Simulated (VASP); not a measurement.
# Ru (P6_3/mmc) in VASP: notebook

Ru is run at these levels: PBEsol+D4, PBEsol, rpbe exchange, lyp correlation; tasks: phonons, elastic constants.

All numbers are computed with VASP 6.6.1; they aren't measurements. Logs are shortened: lines on timing, memory, paths and dates and some standing lists are left out, and cuts for length are marked.

**1. The cell of the first run**

It takes space group P6_3/mmc (No. 194, hexagonal). Conventional cell: a = 2.706 Å, b = 2.706 Å, c = 4.282 Å, α = 90.00°, β = 90.00°, γ = 120.00°. Within 3.5 Å of Ru (site symmetry -6m2) lie 12 Ru at 2.65 to 2.71 Å.

**2. Phonons, PBEsol+D4, collinear spin**

INCAR reads:

```
SYSTEM = Ru
ALGO     = Normal         ! electronic algorithm
EDIFF    = 1E-8           ! SCF threshold, eV
ENCUT    = 520            ! plane-wave cutoff, eV
GGA      = PS             ! functional
IBRION   = 6              ! ionic algorithm
ISIF     = 2              ! what is computed and relaxed
ISMEAR   = -1             ! smearing method
ISPIN    = 2              ! spin polarisation
IVDW     = 13             ! dispersion correction
LASPH    = .True.         ! aspherical terms in the spheres
LCHARG   = .False.        ! write CHGCAR
LMAXMIX  = 4              ! l up to which the mixer works
LORBIT   = 11             ! projections on sites
LREAL    = .False.        ! projectors in reciprocal space
LWAVE    = .False.        ! write WAVECAR
MAGMOM   = -0.32 -0.02    ! initial moments
NELM     = 150            ! most SCF steps
NFREE    = 2            
NSW      = 1              ! ionic steps
POTIM    = 0.015          ! step
PREC     = Accurate       ! precision mode
SIGMA    = 0.05           ! smearing width, eV
```

KPOINTS reads:

```
k-points
0
Gamma
  11 11 6
  0 0 0
```

POSCAR reads:

```
Ru
1.0
    2.7058000000      0.0000000000      0.0000000000
   -1.3529000000      2.3432915376      0.0000000000
    0.0000000000      0.0000000000      4.2819000000
Ru
2
Direct
    0.6666666667      0.3333333333      0.7500000000
    0.3333333333      0.6666666667      0.2500000000
```

Potentials or basis: VASP PAW PBE potentials, release 64 (Ru_pv).

Command:

```bash
cat potpaw_PBE.64/Ru_pv/POTCAR > POTCAR
mpirun -np 1 vasp_std > vasp.out
```

OUTCAR:

```text
SYSTEM = Ru
   EDIFF = 1E-8
   ENCUT = 520
   GGA = PS
   IBRION = 6
   ISIF = 2
   ISMEAR = -1
   ISPIN = 2
   IVDW = 13
   LASPH = .True.
   LORBIT = 11
   LREAL = .False.
   NELM = 150
   NFREE = 2
   NSW = 1
   POTIM = 0.015
   PREC = Accurate

 ion  position               nearest neighbor table
   1  0.667  0.333  0.750-   2 2.65   2 2.65   2 2.65   2 2.65   2 2.65   2 2.65
   2  0.333  0.667  0.250-   1 2.65   1 2.65   1 2.65   1 2.65   1 2.65   1 2.65

  LATTYP: Found a hexagonal cell.
 ALAT       =     2.7058000000
 C/A-ratio  =     1.5824894671

  Lattice vectors:

 A1 = (   2.7058000000,   0.0000000000,   0.0000000000)
 A2 = (  -1.3529000000,   2.3432915376,   0.0000000000)
 A3 = (   0.0000000000,   0.0000000000,   4.2819000000)

Analysis of symmetry for initial positions (statically):
=====================================================================
 Subroutine PRICEL returns:
 Original cell was already a primitive cell.

 Routine SETGRP: Setting up the symmetry group for a
 hexagonal supercell.

 Subroutine GETGRP returns: Found 24 space group operations
 (whereof 12 operations were pure point group operations)
 out of a pool of 24 trial point group operations.

The static configuration has the point symmetry D_3d.
 The point group associated with its full space group is D_6h.

Analysis of symmetry for dynamics (positions and initial velocities):
=====================================================================
 Subroutine PRICEL returns:
 Original cell was already a primitive cell.

 Routine SETGRP: Setting up the symmetry group for a
 hexagonal supercell.

 Subroutine GETGRP returns: Found 24 space group operations
 (whereof 12 operations were pure point group operations)
 out of a pool of 24 trial point group operations.

The dynamic configuration has the point symmetry D_3d.
 The point group associated with its full space group is D_6h.

Analysis of structural, dynamic, and magnetic symmetry:
=====================================================================
 Subroutine PRICEL returns:
 Original cell was already a primitive cell.

 Routine SETGRP: Setting up the symmetry group for a
 hexagonal supercell.

 Subroutine GETGRP returns: Found 12 space group operations
 (whereof  6 operations were pure point group operations)
 out of a pool of 24 trial point group operations.

The overall configuration has the point symmetry C_3v.
[... 153 lines left out ...]
------------------------ aborting loop because EDIFF is reached ----------------------------------------

  DFT-D4 for vdW energy calculation

  Edisp (eV):   -0.60957
[... 327 lines left out ...]
 number of electron      28.0000007 magnetization       0.0000000

 number of electron      28.0000007 magnetization      -0.0000000

 Free energy of the ion-electron system (eV)
  ---------------------------------------------------
  ext. energy  EPLUGINS =         0.00000000
  ---------------------------------------------------
  free energy    TOTEN  =       -20.32706350 eV

  energy without entropy =      -20.31022635  energy(sigma->0) =      -20.31864492

 E-fermi :  12.6315     XC(G=0): -14.2819

 val. band max:       12.6178784020   @ k =   0.2727   0.0000   0.0000
 cond. band min:      12.6346973319   @ k =  -0.0000   0.3636   0.3333
 fundamental gap:      0.0168189300
 Fermi energy:        12.6315144671

 spin component 1

 k-point     1 :       0.0000    0.0000    0.0000
  band No.  band energies     occupation
      1     -30.9025      1.00000
      2     -29.9623      1.00000
      3     -29.9623      1.00000
      4     -29.7909      1.00000
      5     -29.7909      1.00000
      6     -29.7509      1.00000
[... 493 lines left out ...]
     17      14.2187      0.00000
     18      18.3052      0.00000

 [... further k-points ...]

 spin component 2

 k-point     1 :       0.0000    0.0000    0.0000
  band No.  band energies     occupation
      1     -30.9025      1.00000
      2     -29.9623      1.00000
      3     -29.9623      1.00000
      4     -29.7909      1.00000
      5     -29.7909      1.00000
      6     -29.7509      1.00000
[... 528 lines left out ...]
  FREE ENERGIE OF THE ION-ELECTRON SYSTEM (eV)
  ---------------------------------------------------
  free  energy   TOTEN  =       -20.9366301382 eV

  energy  without entropy=      -20.9197929881  energy(sigma->0) =      -20.92821156

 INTERNAL STRAIN TENSORS FROM DISPLACED ATOMS
 ============================================

 INTERNAL STRAIN TENSOR FOR ION    1 for displacements in x,y,z  (eV/Angst):
          X           Y           Z          XY          YZ          ZX
  --------------------------------------------------------------------------------
  x     0.00000     0.00000     0.00000     2.98220     0.00000     0.00000
  y     2.98220    -2.98220     0.00000     0.00000     0.00000     0.00000
  z    -0.00000     0.00000     0.00000     0.00000     0.00000     0.00000

 INTERNAL STRAIN TENSOR FOR ION    2 for displacements in x,y,z  (eV/Angst):
          X           Y           Z          XY          YZ          ZX
  --------------------------------------------------------------------------------
  x     0.00000     0.00000    -0.00000    -2.97870     0.00000     0.00000
  y    -2.97870     2.97870     0.00000    -0.00000     0.00000     0.00000
  z    -0.00000    -0.00000    -0.00000     0.00000    -0.00000     0.00000

 Eigenvectors and eigenvalues of the dynamical matrix
 ----------------------------------------------------

   1 f  =    7.593457 THz    47.711099 2PiTHz  253.290472 cm-1    31.404002 meV
             X         Y         Z           dx          dy          dz
      1.352900  0.781097  3.211425     0.000000   -0.000000   -0.707107
     -0.000000  1.562194  1.070475     0.000000    0.000000    0.707107
[... 21 lines left out ...]
   6 f/i=    0.000185 THz     0.001163 2PiTHz    0.006177 cm-1     0.000766 meV
             X         Y         Z           dx          dy          dz
      1.352900  0.781097  3.211425    -0.597498    0.378191   -0.000000
     -0.000000  1.562194  1.070475    -0.597459    0.378167    0.000000

 ELASTIC MODULI CONTR FROM IONIC RELAXATION (kBar)
 Direction    XX          YY          ZZ          XY          YZ          ZX
 --------------------------------------------------------------------------------
 XX         -78.9089     78.9089     -0.0000      0.0000      0.0000      0.0000
 YY          78.9089    -78.9089      0.0000     -0.0000     -0.0000     -0.0000
 ZZ          -0.0000      0.0000     -0.0000     -0.0000     -0.0000     -0.0000
 XY           0.0000     -0.0000     -0.0000    -78.9089      0.0000      0.0000
 YZ           0.0000     -0.0000     -0.0000      0.0000     -0.0000     -0.0000
 ZX           0.0000     -0.0000     -0.0000      0.0000     -0.0000     -0.0000
 --------------------------------------------------------------------------------

 total charge

# of ion       s       p       d       tot
------------------------------------------
    1        0.404   6.318   5.944  12.665
    2        0.404   6.318   5.944  12.665
--------------------------------------------------
tot          0.807  12.635  11.888  25.331

 magnetization (x)

# of ion       s       p       d       tot
------------------------------------------
    1        0.000  -0.000  -0.000  -0.000
    2        0.000   0.000   0.000   0.000
--------------------------------------------------
tot          0.000   0.000   0.000   0.000
```

stdout:

```text
POSCAR found type information on POSCAR Ru
 POSCAR found :  1 types and       2 ions
 scaLAPACK will be used
 -----------------------------------------------------------------------------
|                                                                             |
|                                                                             |
|     You enforced a specific xc type in the INCAR file but a different [...] |
|     I HOPE YOU KNOW WHAT YOU ARE DOING!                                     |
|                                                                             |
 -----------------------------------------------------------------------------

 LDA part: xc-table for (Slater+PW92), standard interpolation
 POSCAR, INCAR and KPOINTS ok, starting setup
 FFT: planning ... GRIDC
 FFT: planning ... GRID_SOFT
 FFT: planning ... GRID
 WAVECAR not read
 entering main loop
 Found     4 degrees of freedom:
 Finite differences POTIM= 0.01500 DOF=   4
 bond charge predicted
 Finite differences progress:
 bond charge predicted
 Finite differences progress:
 bond charge predicted
 Finite differences progress:
 bond charge predicted
 Finite differences progress:
 bond charge predicted
 Finite differences progress:
 bond charge predicted
 Finite differences progress:
 bond charge predicted
 Finite differences progress:
 bond charge predicted
 Finite differences progress:
```

Run time: 5.2 min. Hardware: 1 thread of Intel Xeon 6975P-C (Granite Rapids), shared host; peak memory 0.4 GiB.

Results:

* Net moment: 0.00 μB per cell
* Valence electrons inside the program's atomic spheres: Ru 12.66
* Highest phonon frequency at Γ: 253 cm⁻¹
* Dispersion energy per atom: -0.305 eV

Phonon frequencies in cm⁻¹ (negative: imaginary):
```csv
q point,frequencies
"(0.000, 0.000, 0.000)",0 0 0 189 189 253
```

Caveat: the cell stands under pressure or tension, which shifts response properties; the PAW data sets were made with another functional, which shifts forces and pressure a little.

**3. Elastic constants, PBEsol**

INCAR reads:

```
PREC = Accurate ; ENCUT = 600
EDIFF = 1E-8 ; ISMEAR = -1
SIGMA = 0.05 ; LREAL = False
LASPH = True ; NELM = 60
ALGO = Fast ; ISIF = 3
LWAVE = False ; LCHARG = False
GGA = PS ; NBANDS = 21
IBRION = 6 ; NFREE = 2
POTIM = 0.015 ; NSW = 1
```

KPOINTS reads:

```
regular mesh
0
Gamma
  8 8 5
```

POSCAR is that of step 2.

Potentials or basis: VASP PAW PBE potentials, release 64 (Ru_pv).

Command:

```bash
cat potpaw_PBE.64/Ru_pv/POTCAR > POTCAR
mpirun -np 1 vasp_std > vasp.out
```

Run time: 12 min. Hardware: 1 thread of Intel Xeon 8259CL, shared host; peak memory 0.25 GiB.

It converged, with:

| Property | Result |
| --- | --- |
| Voigt bulk modulus | 318 GPa |
| Highest phonon frequency at Γ | 266 cm⁻¹ |

Phonon frequencies in cm⁻¹ (negative: imaginary):
| q point | frequencies |
| --- | --- |
| (0.000, 0.000, 0.000) | 0 0 0 211 211 266 |

Elastic tensor in Voigt notation (GPa, in the Cartesian axes of the cell as first typed):
```
588 183 164   0   0   0
183 588 164   0   0   0
164 164 665   0   0   0
  0   0   0 203   0   0
  0   0   0   0 203   0
  0   0   0   0   0 202
```

Clamped-ion elastic tensor (GPa):
```
594 178 164   0   0   0
178 594 164   0   0   0
164 164 665   0   0   0
  0   0   0 203   0   0
  0   0   0   0 203   0
  0   0   0   0   0 208
```

On the elastic constants: the pressures along x, y and z are −6.5, −6.5 and −7.6 GPa, from OUTCAR's first "in kB" line. With IBRION = 6, VASP's tables follow a convention in which the nine constants of the upper-left block (C11, C12, …, C33) lack the cell's pressure, while stability, moduli and sound speeds follow from the slopes of stress against strain, which include it. So each of those nine had the mean of the pressures along its two axes added, and the others, such as C44, are unchanged. For a stress that isn't hydrostatic this is approximate, and the constants may still be off by about 1.1 GPa. That makes C11 588 GPa in place of 595, and the Voigt bulk modulus 318 GPa in place of 325.

Caveat: the cell is under stress, which shifts elastic constants; the PAW data sets were made with another functional, which shifts forces and pressure a little.

**4. Elastic constants, rpbe exchange, lyp correlation**

INCAR reads:

```
PREC = Accurate ; ENCUT = 500
EDIFF = 1E-8 ; ISMEAR = -1
SIGMA = 0.15 ; LREAL = F
LASPH = T ; NELM = 120
ALGO = Normal ; ISIF = 3
LWAVE = F ; LCHARG = F
GGA = LIBXC ; LIBXC1 = GGA_X_RPBE
LIBXC2 = GGA_C_LYP ; IBRION = 6
NFREE = 2 ; POTIM = 0.015
NSW = 1 ; GGA_COMPAT = F
```

KPOINTS reads:

```
regular mesh
0
Gamma
  11 11 6
```

POSCAR is that of step 3.

Command:

```bash
cat potpaw_PBE.64/Ru_pv/POTCAR > POTCAR
mpirun -np 1 vasp_std > vasp.out
```

Wall time 5.5 min (1 thread of Intel Xeon 6975P-C (Granite Rapids), shared host); peak memory 0.3 GiB.

It converged, with:

- Voigt bulk modulus: 364 GPa
- Highest phonon frequency at Γ: 272 cm⁻¹

Phonon frequencies in cm⁻¹ (negative: imaginary):
```tsv
q point	frequencies
(0.000, 0.000, 0.000)	0 0 0 189 189 272
```

Elastic tensor in Voigt notation (GPa, in the Cartesian axes of the cell as first typed):
```
621 237 215   0   0   0
237 621 215   0   0   0
215 215 704   0   0   0
  0   0   0 181   0   0
  0   0   0   0 181   0
  0   0   0   0   0 192
```

Clamped-ion elastic tensor (GPa):
```
630 228 215   0   0   0
228 630 215   0   0   0
215 215 704   0   0   0
  0   0   0 181   0   0
  0   0   0   0 181   0
  0   0   0   0   0 201
```

On the elastic constants: here the cell is under a pressure of 23.9 GPa, so 23.9 GPa was added to the nine constants of the upper-left block (C11, C12, …, C33). That makes C11 621 GPa in place of 597, and the Voigt bulk modulus 364 GPa in place of 340.

Caveat: the cell is under stress, which shifts elastic constants; the PAW data sets were made with another functional, which shifts forces and pressure a little.

In VASP's log, the TOTEN of an electronic step leaves out the dispersion correction, which the final TOTEN includes.

A second look at the settings:

There is a warning in the output of one of the VASP runs behind these results (Ru, rpbe exchange, lyp correlation, 11×11×6 mesh):

```
Your highest band is occupied at some k-points! Unless you are
performing a calculation for an insulator or semiconductor, without
unoccupied bands, you have included TOO FEW BANDS!! Please increase
the parameter NBANDS in file INCAR to ensure that the highest band
is unoccupied at all k-points. It is always recommended to include
a few unoccupied bands to accelerate the convergence of
molecular-dynamics runs (even for insulators or semiconductors),
since the presence of unoccupied bands improves wavefunction
prediction and helps to suppress 'band-crossings'.
```

With 18 bands the highest one wasn't always empty. A run without an empty band can't tell whether further states should be occupied, and if they should, its results are off.

So the calculation was run again with this line in the INCAR, all else as before:

```
NBANDS = 26
```

The warning no longer appears.

|  | first run | second run |
| --- | --- | --- |
| highest mode of the calculated cell (cm⁻¹) | 272 | 272 |

Here the values hardly move, which could only be known by checking.

Both runs used VASP 6.6.1, the later one in a build with local bug fixes. The second took 6.6 min on one core of an Intel Xeon 6975P-C, on a shared host.
